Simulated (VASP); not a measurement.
# Hf (P2_13) in VASP: relaxation of cell and atoms with PBE

Aim: the relaxation of cell and atoms of Hf with PBE.

All numbers are computed with VASP 6.6.1; they aren't measurements. Logs are shortened: lines on timing, memory, paths and dates and some standing lists are left out, and cuts for length are marked.

**1. The cell of the first run**

The structure is cubic, space group P2_13 (No. 198). Conventional cell: a = 4.695 Å, b = 4.695 Å, c = 4.695 Å, α = 90.00°, β = 90.00°, γ = 90.00°. Hf (site symmetry 3) has 12 Hf at 3.14 to 3.54 Å within 4.1 Å.

**2. Relaxation of cell and atoms, PBE**

File INCAR:

```
PREC = Accurate ; ENCUT = 600
EDIFF = 1E-7 ; ISMEAR = 0
SIGMA = 0.1 ; LREAL = F
LASPH = T ; NELM = 100
ALGO = Normal ; ISIF = 3
LWAVE = F ; LCHARG = F
GGA = PE ; IBRION = 2
NSW = 90 ; EDIFFG = -0.04
```

File KPOINTS:

```
Automatic mesh
0
Gamma
  4 4 4
```

File POSCAR:

```
Hf
1.0
    4.6946969505      0.0000000000      0.0000000000
    0.0000000000      4.6946969505      0.0000000000
    0.0000000000      0.0000000000      4.6946969505
Hf
4
Direct
    0.0300000000      0.0300000000      0.0300000000
    0.4700000000      0.9700000000      0.5300000000
    0.5300000000      0.4700000000      0.9700000000
    0.9700000000      0.5300000000      0.4700000000
```

Potentials or basis: VASP PAW PBE potentials, release 64 (Hf_pv).

Started as:

```
cat potpaw_PBE.64/Hf_pv/POTCAR > POTCAR
mpirun -np 1 vasp_std > vasp.out
```

OUTCAR:

```text
PREC = Accurate
   ENCUT = 600
   EDIFF = 1E-7
   ISMEAR = 0
   LREAL = F
   LASPH = T
   NELM = 100
   ISIF = 3
   GGA = PE
   IBRION = 2
   NSW = 90
   EDIFFG = -0.04

 ion  position               nearest neighbor table
   1  0.030  0.030  0.030-   2 3.14   3 3.14   4 3.14   2 3.14   4 3.14   3 3.14   4 3.54   4 3.54
                             2 3.54   3 3.54   2 3.54   3 3.54
   2  0.470  0.970  0.530-   1 3.14   3 3.14   4 3.14   1 3.14   3 3.14   4 3.14   1 3.54   3 3.54
                             1 3.54   3 3.54   4 3.54   4 3.54
   3  0.530  0.470  0.970-   1 3.14   2 3.14   4 3.14   4 3.14   2 3.14   1 3.14   2 3.54   1 3.54
                             1 3.54   2 3.54   4 3.54   4 3.54
   4  0.970  0.530  0.470-   1 3.14   2 3.14   3 3.14   3 3.14   1 3.14   2 3.14   3 3.54   1 3.54
                             3 3.54   2 3.54   1 3.54   2 3.54

  LATTYP: Found a simple cubic cell.
 ALAT       =     4.6946969505

  Lattice vectors:

 A1 = (   4.6946969505,   0.0000000000,   0.0000000000)
 A2 = (   0.0000000000,   4.6946969505,   0.0000000000)
 A3 = (   0.0000000000,   0.0000000000,   4.6946969505)

Analysis of symmetry for initial positions (statically):
=====================================================================
 Subroutine PRICEL returns:
 Original cell was already a primitive cell.

 Routine SETGRP: Setting up the symmetry group for a
 simple cubic supercell.

 Subroutine GETGRP returns: Found 12 space group operations
 (whereof  3 operations were pure point group operations)
 out of a pool of 48 trial point group operations.

The static configuration has the point symmetry C_3 .
 The point group associated with its full space group is T   .

Analysis of symmetry for dynamics (positions and initial velocities):
=====================================================================
 Subroutine PRICEL returns:
 Original cell was already a primitive cell.

 Routine SETGRP: Setting up the symmetry group for a
 simple cubic supercell.

 Subroutine GETGRP returns: Found 12 space group operations
 (whereof  3 operations were pure point group operations)
 out of a pool of 48 trial point group operations.

The dynamic configuration has the point symmetry C_3 .
 The point group associated with its full space group is T   .

 Subroutine INISYM returns: Found 12 space group operations
 (whereof  3 operations are pure point group operations),
 and found     1 'primitive' translations

----------------------------------------------------------------------------------------

                                     Primitive cell

[... 72 lines left out ...]
   ISTART =      0    job   : 0-new  1-cont  2-samecut
   ICHARG =      2    charge: 1-file 2-atom 10-const
   ISPIN  =      1    spin polarized calculation?
   LNONCOLLINEAR =      F non collinear calculations
   LSORBIT =      F    spin-orbit coupling
   LASPH  =      T    aspherical Exc in radial PAW
   ENCUT  =  600.0 eV  44.10 Ry    6.64 a.u.   9.38  9.38  9.38*2*pi/ulx,y,z
   NELM   =    100;   NELMIN=  2; NELMDL= -5     # of ELM steps
   EDIFF  = 0.1E-06   stopping-criterion for ELM
   LREAL  =      F    real-space projection
   EDIFFG = -.4E-01   stopping-criterion for IOM
   NSW    =     90    number of steps for IOM
   IBRION =      2    ionic relax: 0-MD 1-quasi-New 2-CG
   NFREE  =      1    steps in history (QN), initial steepest desc. (CG)
   ISIF   =      3    stress and relaxation
   ISYM   =      2    0-nonsym 1-usesym 2-fastsym
   POTIM  = 0.5000    time-step for ionic-motion
   TEBEG  =    0.0;   TEEND  =   0.0 temperature during run
   PSTRESS=    0.0 pullay stress
   NELECT =      40.0000    total number of electrons
   NUPDOWN=      -1.0000    fix difference up-down
   EMIN   =  10.00;   EMAX   =-10.00  energy-range for DOS
   EFERMI =   0.00;   METHOD = LEGACY
   ISMEAR =     0;   SIGMA  =   0.10  broadening in eV -4-tet -1-fermi 0-gaus
   EFERMI_NEDOS =   21; number of points for ismear=-14 and -15
   IALGO  =     38    algorithm
   IMIX   =      4    mixing-type and parameters
     AMIX     =   0.40;   BMIX     =  1.00
     AMIX_MAG =   1.60;   BMIX_MAG =  1.00
  volume/ion in A,a.u.               =      25.87       174.57
  Fermi-wavevector in a.u.,A,eV,Ry     =   1.192579  2.253648 19.350823  1.422245
  Thomas-Fermi vector in A             =   2.328614
   LORBIT       =      0    0 simple, 1 ext, 2 COOP (PROOUT), +10 PAW based schemes
   GGA     = PE    functional components
   LHFCALC =     F    Hartree Fock is set to
   AEXX    =    0.0000 exact exchange contribution
   IVDW    =     0    specifies the selected vdW correction
   LEPSILON=     F    determine dielectric tensor
   LRPA    =     F    only Hartree local field effects (RPA)
 conjugate gradient relaxation of ions
 non-spin polarized calculation
 Gauss-broadening in eV      SIGMA  =   0.10
  energy-cutoff  :      600.00
  volume of cell :      103.47
 maximum number of plane-waves:      3468
 NGX is ok and might be reduce to    40
   NGX = 19   NGY = 19   NGZ = 19

--------------------------------------- Ionic step        1  -------------------------------------------

 number of electron      40.0000005 magnetization

 Free energy of the ion-electron system (eV)
  ---------------------------------------------------
  ext. energy  EPLUGINS =         0.00000000
  ---------------------------------------------------
  free energy    TOTEN  =       -38.36474845 eV

  energy without entropy =      -38.32759234  energy(sigma->0) =      -38.34617040

------------------------ aborting loop because EDIFF is reached ----------------------------------------

  FORCE on cell =-STRESS in cart. coord.  units (eV):
  Direction    XX          YY          ZZ          XY          YZ          ZX
  --------------------------------------------------------------------------------------
  -------------------------------------------------------------------------------------
  Total       -6.2146677     -6.2146677     -6.2146677      0.0000000      0.0000000      0.0000000
  in kB      -96.2289628    -96.2289628    -96.2289628      0.0000000      0.0000000      0.0000000
  external PRESSURE =     -96.2289628 kB  Pullay stress =       0.0000000 kB
[... 253 lines left out ...]
--------------------------------------- Ionic step        8  -------------------------------------------

 number of electron      39.9999996 magnetization

 Free energy of the ion-electron system (eV)
  ---------------------------------------------------
  ext. energy  EPLUGINS =         0.00000000
  ---------------------------------------------------
  free energy    TOTEN  =       -39.54126042 eV

  energy without entropy =      -39.51526116  energy(sigma->0) =      -39.52826079

 E-fermi :   4.6555     XC(G=0): -11.2577

 val. band max:        4.6507814168   @ k =   0.5000   0.5000   0.0000
 cond. band min:       4.6654888292   @ k =   0.5000   0.5000   0.0000
 fundamental gap:      0.0147074125
 Fermi energy:         4.6554947123

 k-point     1 :       0.0000    0.0000    0.0000
  band No.  band energies     occupation
      1     -26.0950      2.00000
      2     -26.0950      2.00000
      3     -26.0950      2.00000
      4     -25.6375      2.00000
      5     -25.6375      2.00000
      6     -25.6375      2.00000
[... 317 lines left out ...]
  FREE ENERGIE OF THE ION-ELECTRON SYSTEM (eV)
  ---------------------------------------------------
  free  energy   TOTEN  =       -39.5412604229 eV

  energy  without entropy=      -39.5152611574  energy(sigma->0) =      -39.52826079

 reached required accuracy - stopping structural energy minimisation
```

OSZICAR:

```text
N       E                     dE             d eps       ncg     rms          rms(c)
DAV:   1     0.156671951478E+03    0.15667E+03   -0.24119E+04   528   0.174E+03
DAV:   2    -0.299780456747E+02   -0.18665E+03   -0.18485E+03   616   0.374E+02
DAV:   3    -0.396830536255E+02   -0.97050E+01   -0.96265E+01   752   0.473E+01
[... 87 lines left out ...]
DAV:   5    -0.395412539979E+02    0.42251E-03   -0.27296E-03   584   0.292E-01    0.142E-01
DAV:   6    -0.395412660661E+02   -0.12068E-04   -0.15738E-04   624   0.673E-02    0.680E-02
DAV:   7    -0.395412602059E+02    0.58602E-05   -0.18742E-05   592   0.237E-02    0.251E-03
DAV:   8    -0.395412603268E+02   -0.12094E-06   -0.70800E-07   624   0.495E-03    0.178E-03
DAV:   9    -0.395412604229E+02   -0.96044E-07   -0.88238E-09   288   0.620E-04
   8 F= -.39541260E+02 E0= -.39528261E+02  d E =-.248274E-01
```

Wall time 2.8 min (1 thread of Intel Xeon Platinum 8375C at 2.90GHz (Ice Lake), shared host); peak memory 0.25 GiB.

What came out:

```yaml
Free_energy: -39.5413 eV
Relaxed_volume: 22.52 Å³/atom
Relaxed_cell: a = 4.482 Å, b = 4.482 Å, c = 4.482 Å, α = 90.00°, β = 90.00°, γ = 90.00°
Space_group_after_relaxing_to_0.05_Å: Fm-3m (No. 225)
Energy_gained_by_relaxing: 294.1 meV/atom
Ionic_steps: 8
Pressure_after_relaxing: 0.0 GPa
Largest_force_after_relaxing: 0.021 eV/Å
Band_gap_on_the_k_mesh: zero (band 20 reaches 6.09 eV, above the bottom of band 21 at 4.30 eV)
```

Forces in eV/Å, atoms in the order of the input:
```
Hf  -0.012 -0.012 -0.012
Hf   0.012  0.012 -0.012
Hf  -0.012  0.012  0.012
Hf   0.012 -0.012  0.012
```

The path:
```tsv
step	energy change (eV)	largest force (eV/Å)	pressure (GPa)	volume (Å³)
1	0.0000	1.2354	-9.62	103.47
2	-0.3674	1.5485	12.77	81.91
3	-0.5746	1.4706	2.51	89.26
4	-0.9551	0.9544	2.39	88.48
5	-1.1473	0.0799	3.26	87.25
6	-1.1517	0.0346	3.06	87.40
7	-1.1300	0.0085	-3.89	93.80
8	-1.1765	0.0209	-0.03	90.07
```

Final structure:
```
Hf
1.0
     4.48250    0.00000    0.00000
     0.00000    4.48250    0.00000
     0.00000    0.00000    4.48250
Hf
4
Direct
  0.00043 0.00043 0.00043
  0.49957 0.99957 0.50043
  0.50043 0.49957 0.99957
  0.99957 0.50043 0.49957
```

Caveat: spin-orbit coupling is left out, which moves the levels of the heavy elements.

The «fundamental gap» in VASP's log is the distance between the sampled levels on either side of the Fermi energy, which even a metal has on a finite mesh.

A second look at the settings:

The output of the VASP run above holds a warning:

```
Your highest band is occupied at some k-points! Unless you are
performing a calculation for an insulator or semiconductor, without
unoccupied bands, you have included TOO FEW BANDS!! Please increase
the parameter NBANDS in file INCAR to ensure that the highest band
is unoccupied at all k-points. It is always recommended to include
a few unoccupied bands to accelerate the convergence of
molecular-dynamics runs (even for insulators or semiconductors),
since the presence of unoccupied bands improves wavefunction
prediction and helps to suppress 'band-crossings'.
```

With 24 bands the highest one wasn't always empty. A run without an empty band can't tell whether further states should be occupied, and if they should, its results are off.

So the calculation was run again with this line in the INCAR, and nothing else changed:

```
NBANDS = 34
```

The warning no longer appears.

|  | first run | second run |
| --- | --- | --- |
| energy per atom, σ → 0 (eV) | -9.8821 | -9.8821 |
| relaxed volume per atom (Å³) | 22.52 | 22.52 |
| relaxed length of the first cell vector (Å) | 4.482 | 4.482 |

Here the values hardly move, which could only be known by checking.

Both runs used VASP 6.6.1, the later one in a build with local bug fixes. The second took 289 s on one core of an Intel Xeon Platinum 8375C, on a shared host.
